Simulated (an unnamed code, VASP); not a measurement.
# SnSeS in two plane-wave programs, part 2 of 3

Aim: how closely do two programs agree when they are given the same cell, functional and k mesh? The cell is taken from a series of runs on this material, whose earlier steps may have relaxed, scaled, displaced or heated it; both programs get it as it stands.

VASP 6.6.1 and the unnamed code.

So far: The structure; the unnamed code: zone-centre phonons, PBEsol, pair 1.

## 3. VASP: zone-centre phonons, PBEsol, pair 1

Level of this step: PBEsol; plane waves and PAW (Sn_d, S, Se) (VASP).

The same cell, functional and mesh now go to VASP, with its own data sets.

Lines of VASP's logs that name or quote its potential files are left out.

INCAR

```
SYSTEM = SnSeS
PREC = Accurate
ENCUT = 500
EDIFF = 1E-08
NELM = 120
ISMEAR = 0
SIGMA = 0.01
LREAL = .FALSE.
ALGO = Normal
GGA = PS
NBANDS = 19
LORBIT = 11
LWAVE = .FALSE.
LCHARG = .FALSE.
ISIF = 2
LDIPOL = .TRUE.
IDIPOL = 3
DIPOL = 0.5 0.5 0.332
LVHAR = .TRUE.
IBRION = 8
LASPH = .TRUE.
GGA_COMPAT = .FALSE.
EFERMI = MIDGAP
NELMDL = -8
KPAR = 2
```

POSCAR

```
SnSeS
1.0
    3.7245322168      0.0000000000      0.0000000000
   -1.8622661084      3.3868164929      0.0000000000
    0.0000000000      0.0000000000     30.0000000000
Sn S Se
1 1 1
Direct
    0.9988859174      0.9977718347      0.3339069215
    0.3342916470      0.6685832941      0.3813004572
    0.6668224357      0.3336448713      0.2814592882
```

KPOINTS

```
Automatic mesh
0
Gamma
9 9 1
0 0 0
```

PAW data sets: Sn_d, S and Se (PBE family, release 64).

Started as:

```sh
$ mpirun -np 2 vasp_std
```

Numbers of over 12 decimals in the logs are rounded to 6 here.

The program printed:

```text
[banner, memory and clock lines left out]
running    2 mpi-ranks, on    1 nodes
 distrk:  each k-point on    1 cores,    2 groups
 distr:  one band on    1 cores,    1 groups

 POSCAR found type information on POSCAR SnS Se
 POSCAR found :  3 types and       3 ions
|                                                                             |
|               ----> ADVICE to this user running VASP <----                  |
|                                                                             |
|     You enforced a specific xc type in the INCAR file but a different       |
|     [... a line on the potential file left out ...]
|     I HOPE YOU KNOW WHAT YOU ARE DOING!                                     |
|                                                                             |

 LDA part: xc-table for (Slater+PW92), standard interpolation
 POSCAR, INCAR and KPOINTS ok, starting setup
 FFT: planning ... GRIDC
 FFT: planning ... GRID_SOFT
 FFT: planning ... GRID
 WAVECAR not read
 entering main loop
       N       E                     dE             d eps       ncg     rms          rms(c)
DAV:   1     0.177151521004E+03    0.17715E+03   -0.10292E+04  1150   0.989E+02
DAV:   2     0.822364913505E+01   -0.16893E+03   -0.16555E+03  1268   0.216E+02
DAV:   3    -0.132927596272E+02   -0.21516E+02   -0.21455E+02  1228   0.884E+01
[... 5 lines left out ...]
DAV:   9    -0.135200692665E+02    0.37128E+00   -0.84311E-01  1482   0.973E+00    0.438E+00
DAV:  10    -0.134931055119E+02    0.26964E-01   -0.33900E-01  1140   0.416E+00    0.730E-01
DAV:  11    -0.134855602804E+02    0.75452E-02   -0.55560E-02  1193   0.220E+00    0.346E-01
DAV:  12    -0.134856604898E+02   -0.10021E-03   -0.55855E-03  1082   0.450E-01    0.161E-01
DAV:  13    -0.134856866869E+02   -0.26197E-04   -0.66000E-04  1325   0.216E-01    0.825E-02
DAV:  14    -0.134856949470E+02   -0.82601E-05   -0.79984E-05  1307   0.537E-02    0.394E-02
[...]
DAV:  23    -0.134858318896E+02   -0.22793E-05   -0.34673E-08  1070   0.959E-04    0.168E-04
DAV:  24    -0.134858327993E+02   -0.90977E-06   -0.15272E-08  1065   0.429E-04    0.487E-04
DAV:  25    -0.134858334143E+02   -0.61493E-06   -0.53305E-09  1006   0.383E-04    0.112E-04
DAV:  26    -0.134858338154E+02   -0.40119E-06   -0.28490E-09   983   0.196E-04    0.129E-04
DAV:  27    -0.134858340558E+02   -0.24033E-06   -0.17482E-09  1053   0.170E-04    0.752E-05
DAV:  28    -0.134858341178E+02   -0.62012E-07    0.25873E-10  1080   0.707E-05    0.375E-05
DAV:  29    -0.134858341510E+02   -0.33176E-07    0.44312E-10  1006   0.436E-05    0.167E-05
DAV:  30    -0.134858341589E+02   -0.79135E-08    0.53818E-10   951   0.380E-05
   1 F= -.13485834E+02 E0= -.13485834E+02  d E =0.000000E+00
 Linear response reoptimize wavefunctions to high precision
DAV:   1    -0.134858341607E+02   -0.17894E-08    0.55622E-10  1008   0.206E-05
DAV:   2    -0.134858341607E+02   -0.70941E-10    0.55609E-10   697   0.844E-06
 Linear response DOF=           9
 Linear response progress:
  Degree of freedom:   1/  9
       N       E                     dE             d eps       ncg     rms          rms(c)
RMM:   1    -0.208253924869E+00   -0.20825E+00    0.83313E-01  1846   0.136E+01
RMM:   2    -0.213594585935E+00   -0.53407E-02   -0.14946E-02  2825   0.929E-01    0.878E-02
RMM:   3    -0.213495540591E+00    0.99045E-04   -0.12898E-03  3063   0.248E-01    0.487E-02
RMM:   4    -0.213241700587E+00    0.25384E-03   -0.12764E-04  3131   0.828E-02    0.201E-02
RMM:   5    -0.213152032792E+00    0.89668E-04   -0.21217E-05  3160   0.322E-02    0.578E-03
RMM:   6    -0.213159791713E+00   -0.77589E-05   -0.23904E-06  3402   0.122E-02    0.222E-03
RMM:   7    -0.213168150489E+00   -0.83588E-05   -0.12859E-07  3367   0.475E-03    0.427E-04
[...]
RMM:   4    -0.101376721841E+00   -0.29857E-03   -0.91189E-05  3083   0.559E-02    0.126E-02
RMM:   5    -0.101406928594E+00   -0.30207E-04   -0.87354E-06  3209   0.171E-02    0.612E-03
RMM:   6    -0.101391648720E+00    0.15280E-04   -0.74138E-07  3184   0.566E-03    0.273E-03
RMM:   7    -0.101404767031E+00   -0.13118E-04   -0.41299E-07  3158   0.240E-03    0.377E-04
RMM:   8    -0.101403103760E+00    0.16633E-05   -0.25614E-07  3378   0.748E-04    0.133E-04
RMM:   9    -0.101402683016E+00    0.42074E-06   -0.14688E-07  3247   0.266E-04    0.346E-05
RMM:  10    -0.101403119075E+00   -0.43606E-06   -0.28506E-07  3457   0.101E-04    0.273E-05
RMM:  11    -0.101403187345E+00   -0.68270E-07    0.66110E-07  3404   0.358E-05    0.114E-05
RMM:  12    -0.101403185623E+00    0.17218E-08    0.54293E-08  3471   0.132E-05    0.142E-06
 first order change of Fermi-energy  -0.33502E-03
 force on displaced ion       2 direction 1 :  -3.383  -0.004   0.002
 Linear response progress:
  Degree of freedom:   5/  9
       N       E                     dE             d eps       ncg     rms          rms(c)
RMM:   1    -0.103418607300E+00   -0.10342E+00    0.19041E-02  2213   0.184E+00
[...]
RMM:   7    -0.129687668321E+00   -0.92002E-04   -0.38295E-06  1889   0.845E-03    0.234E-03
RMM:   8    -0.129742573844E+00   -0.54906E-04   -0.16198E-06  1885   0.463E-03    0.121E-03
RMM:   9    -0.129779642188E+00   -0.37068E-04   -0.11626E-06  1826   0.312E-03    0.549E-04
RMM:  10    -0.129798816252E+00   -0.19174E-04   -0.55525E-07  1790   0.220E-03    0.327E-04
RMM:  11    -0.129801809977E+00   -0.29937E-05   -0.10896E-06  2017   0.102E-03    0.179E-04
RMM:  12    -0.129806586557E+00   -0.47766E-05    0.20407E-06  1912   0.112E-03    0.935E-05
RMM:  13    -0.129805661593E+00    0.92496E-06   -0.64080E-07  1985   0.460E-04    0.605E-05
RMM:  14    -0.129804962342E+00    0.69925E-06   -0.66012E-07  1829   0.453E-04    0.525E-05
RMM:  15    -0.129804057968E+00    0.90437E-06   -0.23232E-07  2034   0.194E-04    0.157E-05
RMM:  16    -0.129803252196E+00    0.80577E-06   -0.22877E-07  1910   0.930E-05    0.151E-05
RMM:  17    -0.129802829422E+00    0.42277E-06    0.19000E-08  1871   0.646E-05    0.588E-06
RMM:  18    -0.129802724426E+00    0.10500E-06   -0.16661E-08  1966   0.306E-05    0.290E-06
RMM:  19    -0.129802723339E+00    0.10869E-08    0.18193E-09  1999   0.130E-05    0.157E-06
 first order change of Fermi-energy  -0.70539E+00
 force on displaced ion       2 direction 3 :   0.000   0.498  -9.873
 Linear response progress:
  Degree of freedom:   7/  9
       N       E                     dE             d eps       ncg     rms          rms(c)
RMM:   1    -0.778958532811E-01   -0.77896E-01    0.56722E-02  3595   0.140E+00
RMM:   2    -0.779471233939E-01   -0.51270E-04   -0.21830E-03  2657   0.280E-01    0.880E-02
RMM:   3    -0.781678659516E-01   -0.22074E-03   -0.27357E-04  2977   0.871E-02    0.455E-02
RMM:   4    -0.784327793839E-01   -0.26491E-03   -0.60974E-05  3097   0.482E-02    0.745E-03
RMM:   5    -0.784521818123E-01   -0.19402E-04   -0.43439E-06  3248   0.129E-02    0.361E-03
RMM:   6    -0.784432798587E-01    0.89020E-05   -0.38616E-07  3192   0.392E-03    0.100E-03
RMM:   7    -0.784477850133E-01   -0.45052E-05   -0.65989E-08  3197   0.134E-03    0.367E-04
RMM:   8    -0.784485047713E-01   -0.71976E-06   -0.13936E-07  3291   0.480E-04    0.629E-05
RMM:   9    -0.784485453415E-01   -0.40570E-07    0.22938E-07  3342   0.176E-04    0.180E-05
RMM:  10    -0.784484904840E-01    0.54858E-07    0.10745E-07  3404   0.571E-05    0.690E-06
RMM:  11    -0.784485266378E-01   -0.36154E-07   -0.26263E-08  3304   0.234E-05    0.304E-06
RMM:  12    -0.784485318105E-01   -0.51726E-08   -0.13093E-09  3430   0.925E-06    0.129E-06
 first order change of Fermi-energy   0.17479E-03
 force on displaced ion       3 direction 1 :  -3.458   0.003  -0.003
 Linear response progress:
  Degree of freedom:   8/  9
       N       E                     dE             d eps       ncg     rms          rms(c)
RMM:   1    -0.794116529386E-01   -0.79412E-01    0.55473E-02  2195   0.140E+00
RMM:   2    -0.790753016990E-01    0.33635E-03   -0.24929E-03  1637   0.273E-01    0.876E-02
RMM:   3    -0.792503738413E-01   -0.17507E-03   -0.19940E-04  1817   0.836E-02    0.457E-02
RMM:   4    -0.795091710843E-01   -0.25880E-03   -0.68143E-05  1885   0.490E-02    0.746E-03
RMM:   5    -0.795178948626E-01   -0.87238E-05   -0.48650E-06  1962   0.134E-02    0.342E-03
RMM:   6    -0.795098872332E-01    0.80076E-05   -0.43362E-07  1957   0.395E-03    0.108E-03
RMM:   7    -0.795150540119E-01   -0.51668E-05   -0.10960E-07  1943   0.146E-03    0.340E-04
RMM:   8    -0.795160165661E-01   -0.96255E-06   -0.99278E-09  2010   0.476E-04    0.942E-05
RMM:   9    -0.795161600528E-01   -0.14349E-06    0.64328E-08  1995   0.181E-04    0.336E-05
RMM:  10    -0.795160626117E-01    0.97441E-07    0.12216E-07  2011   0.874E-05    0.130E-05
RMM:  11    -0.795160876417E-01   -0.25030E-07   -0.65991E-08  2074   0.419E-05    0.101E-05
RMM:  12    -0.795161240794E-01   -0.36438E-07   -0.84280E-08  1975   0.389E-05    0.478E-06
RMM:  13    -0.795161208206E-01    0.32588E-08   -0.10791E-08  2039   0.204E-05    0.348E-06
 first order change of Fermi-energy   0.25111E+00
 force on displaced ion       3 direction 2 :   0.000  -3.147   0.353
 Linear response progress:
  Degree of freedom:   9/  9
       N       E                     dE             d eps       ncg     rms          rms(c)
RMM:   1    -0.128926161913E+00   -0.12893E+00   -0.19054E-02  2232   0.176E+00
RMM:   2    -0.108828236991E+00    0.20098E-01   -0.10380E-02  1918   0.529E-01    0.151E-01
RMM:   3    -0.107277341622E+00    0.15509E-02   -0.24837E-03  1731   0.210E-01    0.805E-02
[... 8 lines left out ...]
RMM:  12    -0.107488944908E+00   -0.59542E-05    0.11676E-07  1801   0.143E-03    0.150E-04
RMM:  13    -0.107488234852E+00    0.71006E-06   -0.11180E-07  1939   0.591E-04    0.983E-05
RMM:  14    -0.107487722598E+00    0.51225E-06   -0.20207E-07  1932   0.450E-04    0.607E-05
[...]
RMM:  18    -0.107484881056E+00    0.21827E-06   -0.17098E-09  1974   0.460E-05    0.575E-06
RMM:  19    -0.107484826747E+00    0.54309E-07    0.22152E-09  1963   0.199E-05    0.207E-06
RMM:  20    -0.107484843718E+00   -0.16971E-07    0.71593E-09  1951   0.127E-05    0.140E-06
RMM:  21    -0.107484902890E+00   -0.59172E-07   -0.54902E-09  1873   0.812E-06    0.756E-07
RMM:  22    -0.107484965555E+00   -0.62665E-07    0.31139E-09  1834   0.518E-06    0.932E-07
RMM:  23    -0.107485026575E+00   -0.61020E-07   -0.21244E-09  1791   0.428E-06    0.666E-07
RMM:  24    -0.107485044970E+00   -0.18395E-07    0.12290E-09  1548   0.271E-06    0.183E-07
RMM:  25    -0.107485055683E+00   -0.10713E-07    0.43175E-10  1463   0.242E-06    0.839E-08
 first order change of Fermi-energy  -0.12150E+01
 force on displaced ion       3 direction 3 :  -0.000   0.338 -10.107
 Linear response finished
```

From OUTCAR (step 3):

```text
ion  position               nearest neighbor table
   1  0.999  0.998  0.334-   2 2.59   2 2.59   2 2.68   3 2.69   3 2.69   3 2.74
   2  0.334  0.669  0.381-   1 2.59   1 2.59   1 2.68
   3  0.667  0.334  0.281-   1 2.69   1 2.69   1 2.74

  LATTYP: Found a base centered orthorhombic cell.
 ALAT       =     3.7245322168
 B/A-ratio  =     1.8186533480
 C/A-ratio  =     8.0547027798

 Subroutine GETGRP returns: Found  2 space group operations
 (whereof  2 operations were pure point group operations)

The static configuration has the point symmetry C_1h.

 Found     25 irreducible k-points:

   k-points           NKPTS =     25   k-points in BZ     NKDIM =     25   number of bands    NBANDS=     19

   dimension x,y,z NGX =    28 NGY =   28 NGZ =  224
   dimension x,y,z NGXF=    56 NGYF=   56 NGZF=  448

   ENCUT  =  500.0 eV  36.75 Ry    6.06 a.u.   6.79  7.05 54.70*2*pi/ulx,y,z

   NELECT =      26.0000    total number of electrons

 k-points in reciprocal lattice and weights: Automatic mesh
   0.00000000  0.00000000  0.00000000       0.012
   0.11111111  0.00000000  0.00000000       0.049
   0.22222222  0.00000000  0.00000000       0.049
   0.33333333  0.00000000  0.00000000       0.049
   0.44444444  0.00000000  0.00000000       0.049
   0.00000000  0.11111111  0.00000000       0.025
   0.11111111  0.11111111  0.00000000       0.049
   0.22222222  0.11111111  0.00000000       0.049
   0.33333333  0.11111111  0.00000000       0.049
[...]
0.00000000  0.44444444  0.00000000       0.025
   0.11111111  0.44444444  0.00000000       0.025

 dipolmoment           0.000000      0.000000      0.020357 electrons x Angstroem

 average (electrostatic) potential at core
       1-110.6751       2 -94.9208       3 -61.3439

  Total       -0.5167965     -2.2780443      0.0177271      0.0000000      0.0015226      0.0000000
  in kB       -2.1879906     -9.6446860      0.0750524      0.0000000      0.0064465      0.0000000
  external PRESSURE =      -3.9192081 kB  Pullay stress =       0.0000000 kB

  energy-cutoff  :      500.00
  volume of cell :      378.43
      direct lattice vectors                 reciprocal lattice vectors
     3.724532217  0.000000000  0.000000000     0.268490093  0.147631264  0.000000000
    -1.862266108  3.386816493  0.000000000     0.000000000  0.295262528  0.000000000
     0.000000000  0.000000000 30.000000000     0.000000000  0.000000000  0.033333333

 POSITION                                       TOTAL-FORCE (eV/Angst)
 -----------------------------------------------------------------------------------
      1.86227      3.37927     10.01721         0.000000     -0.003911      0.010859
     -0.00000      2.26437     11.43901        -0.000000      0.002674      0.006819
      1.86227      1.12999      8.44378        -0.000000      0.001236     -0.017678
 -----------------------------------------------------------------------------------
    total drift:                               -0.000000     -0.000267      0.000339

 Eigenvectors and eigenvalues of the dynamical matrix
 ----------------------------------------------------

   1 f  =    9.578952 THz    60.186333 2PiTHz  319.519461 cm-1    39.615346 meV
             X         Y         Z           dx          dy          dz
      1.862266  3.379270 10.017208     0.000000    0.049235   -0.438933
     -0.000000  2.264369 11.439014     0.000000   -0.068623    0.872618
      1.862266  1.129994  8.443779    -0.000000   -0.016689    0.196122

   2 f  =    6.212445 THz    39.033940 2PiTHz  207.224844 cm-1    25.692595 meV
             X         Y         Z           dx          dy          dz
      1.862266  3.379270 10.017208     0.000000   -0.046356    0.356840
     -0.000000  2.264369 11.439014    -0.000000    0.014820    0.375790
      1.862266  1.129994  8.443779    -0.000000    0.047377   -0.852545

   3 f  =    5.715548 THz    35.911849 2PiTHz  190.650171 cm-1    23.637598 meV
             X         Y         Z           dx          dy          dz
      1.862266  3.379270 10.017208    -0.519677    0.000000    0.000000
     -0.000000  2.264369 11.439014     0.848812    0.000000    0.000000
      1.862266  1.129994  8.443779     0.097231    0.000000   -0.000000

   4 f  =    4.874201 THz    30.625510 2PiTHz  162.585855 cm-1    20.158068 meV
             X         Y         Z           dx          dy          dz
      1.862266  3.379270 10.017208     0.000000   -0.423064   -0.022094
     -0.000000  2.264369 11.439014     0.000000    0.899759    0.069653
      1.862266  1.129994  8.443779    -0.000000   -0.053359    0.057134

   5 f  =    4.007665 THz    25.180904 2PiTHz  133.681324 cm-1    16.574364 meV
             X         Y         Z           dx          dy          dz
      1.862266  3.379270 10.017208     0.461031   -0.000000    0.000000
     -0.000000  2.264369 11.439014     0.374419   -0.000000   -0.000000
      1.862266  1.129994  8.443779    -0.804525    0.000000    0.000000

   6 f  =    3.832839 THz    24.082440 2PiTHz  127.849761 cm-1    15.851343 meV
             X         Y         Z           dx          dy          dz
      1.862266  3.379270 10.017208    -0.000000   -0.545828   -0.008713
     -0.000000  2.264369 11.439014    -0.000000   -0.214226    0.009013
      1.862266  1.129994  8.443779     0.000000    0.806823    0.071117

   7 f/i=    0.003517 THz     0.022099 2PiTHz    0.117318 cm-1     0.014546 meV
             X         Y         Z           dx          dy          dz
      1.862266  3.379270 10.017208     0.719296   -0.000000    0.000000
     -0.000000  2.264369 11.439014     0.373267   -0.000000    0.000000
      1.862266  1.129994  8.443779     0.585906   -0.000000    0.000000

   8 f/i=    0.004333 THz     0.027223 2PiTHz    0.144522 cm-1     0.017918 meV
             X         Y         Z           dx          dy          dz
      1.862266  3.379270 10.017208    -0.000000   -0.719477    0.000337
     -0.000000  2.264369 11.439014    -0.000000   -0.373060    0.000157
      1.862266  1.129994  8.443779    -0.000000   -0.585815    0.000291

   9 f/i=    1.406909 THz     8.839869 2PiTHz   46.929430 cm-1     5.818505 meV
             X         Y         Z           dx          dy          dz
      1.862266  3.379270 10.017208    -0.000000   -0.029470   -0.824281
     -0.000000  2.264369 11.439014    -0.000000    0.020953   -0.303951
      1.862266  1.129994  8.443779    -0.000000    0.022059   -0.475795

 ELASTIC MODULI CONTR FROM IONIC RELAXATION (kBar)
 Direction    XX          YY          ZZ          XY          YZ          ZX
 --------------------------------------------------------------------------------
 XX         -45.9336    -43.5653    -90.4336     -0.0000      6.8733     -0.0000
 YY         -43.5653    -48.5978    -90.5655     -0.0000     12.0171     -0.0000
 ZZ         -90.4336    -90.5655   -187.1144     -0.0000      4.6952     -0.0000
 XY          -0.0000     -0.0000     -0.0000     -1.1485      0.0000     -6.7892
 YZ           6.8733     12.0171      4.6952      0.0000    -52.3953      0.0000
 ZX          -0.0000     -0.0000     -0.0000     -6.7892      0.0000    -83.4386
 --------------------------------------------------------------------------------

 vacuum level on the upper side and lower side of the slab         2.188         1.896
```

The gap is read on the k-mesh alone, so it is an upper bound where the band edges lie off the mesh. Energies printed during the response cycles are not total energies of the cell. The PAW data sets were made with PBE, which is usual practice but a small mismatch for other functionals.

## 4. Side by side

Known differences besides the potentials themselves: fixed occupations in the unnamed code, narrow Gaussian smearing in VASP; the unnamed code cuts the interaction across the vacuum, VASP repeats the sheet with a dipole correction (LDIPOL); the data sets hold 36 valence electrons in the unnamed code (on its PAW soft_1 files) and 26 in VASP; the cutoff is 420 eV in the unnamed code and 500 eV in VASP; the unnamed code makes its cores anew for this functional, VASP keeps those of its PBE data sets. Total energies have different zeros and are not compared.

The two programs side by side:

| quantity | unnamed code | VASP | difference |
| --- | --- | --- | --- |
| frequency 1 of the sorted lists (cm⁻¹) | 0.0 | -46.9 | +46.9 |

That frequency is where the two lists differ most. Here are all the zone-centre modes by rising frequency (cm⁻¹; imaginary ones negative). Three are rigid translations and should lie at zero:

| program | modes |
| --- | --- |
| unnamed code | 0.0, 0.0, 0.0, 127.5, 133.6, 163.6, 192.1, 211.3, 309.4 |
| VASP | -46.9, -0.1, -0.1, 127.8, 133.7, 162.6, 190.7, 207.2, 319.5 |

Not compared: the zone-centre modes one by one (VASP has an acoustic mode far from zero). Where the cell holds vacuum, a pressure given here is an average over it and none of the material.

## Rerun: the dipole correction in a response run

The input of VASP's phonon run in step 3 combines linear response (IBRION = 8) with the dipole correction (LDIPOL). VASP doesn't warn of that, but in this version the combination can spoil the modes that move atoms along the normal. The modes show it: a free slab can be moved in any direction at no cost, so three of them must be zero, yet only two lie within 10 cm⁻¹ of zero.

The rerun leaves the dipole correction out. Changes to INCAR:

```diff
-LDIPOL = .TRUE.
-IDIPOL = 3
-DIPOL = 0.5 0.5 0.332
-LVHAR = .TRUE.
-KPAR = 2
+KPAR = 8
```

KPAR shares the k points among the ranks. The runs side by side:

| run | LDIPOL |
| --- | --- |
| first run | on |
| rerun | off |
| finite displacements | on |

The modes in cm⁻¹, with imaginary ones negative and each column sorted, so that a row need not be the same vibration throughout:

| no. | first run | rerun | finite displacements | unnamed code, unchanged |
| --- | --- | --- | --- | --- |
| 1 | -46.9 | -0.1 | -0.1 | 0.0 |
| 2 | -0.1 | -0.1 | -0.1 | 0.0 |
| 3 | -0.1 | -0.1 | -0.1 | 0.0 |
| 4 | 127.8 | 127.8 | 127.8 | 127.5 |
| 5 | 133.7 | 133.7 | 133.7 | 133.6 |
| 6 | 162.6 | 162.3 | 162.4 | 163.6 |
| 7 | 190.7 | 190.6 | 190.7 | 192.1 |
| 8 | 207.2 | 211.7 | 211.7 | 211.3 |
| 9 | 319.5 | 309.9 | 310.3 | 309.4 |

Finite displacements (IBRION = 6) are an independent check, and do work with the dipole correction. Row by row, the rerun and that check differ by at most 0.5 cm⁻¹. The first run was on 2 MPI ranks of AMD EPYC 7R43 (Zen 3), shared host. The new runs used another build of VASP 6.6.1, on 8 MPI ranks of AMD EPYC (Zen 3) in a virtual machine, shared host.

Row by row, the first run and the rerun differ most at no. 1 (-46.9 against -0.1 cm⁻¹) and no. 9 (319.5 against 309.9 cm⁻¹). Row by row, the rerun and the unnamed code differ by at most 1.5 cm⁻¹. These values supersede the first ones. Other numbers and conclusions above still rest on the first settings, and may be off too.

(Continued in part 3 of 3.)

[Lines on the potential files, build, host, timing and source positions are cut from VASP's logs without a mark.]

[Logs are printed without paths, hosts, clocks, repeated set-up lines and the standing remarks that a program may print on its own settings, such as how far it seeks lower states.]

[Hosts, paths, dates, database ids (printed as entryN), source tags and the programs' standing remarks are cut or masked in the printed files.]

[VASP runs that did not converge can be left out without a line of their own.]
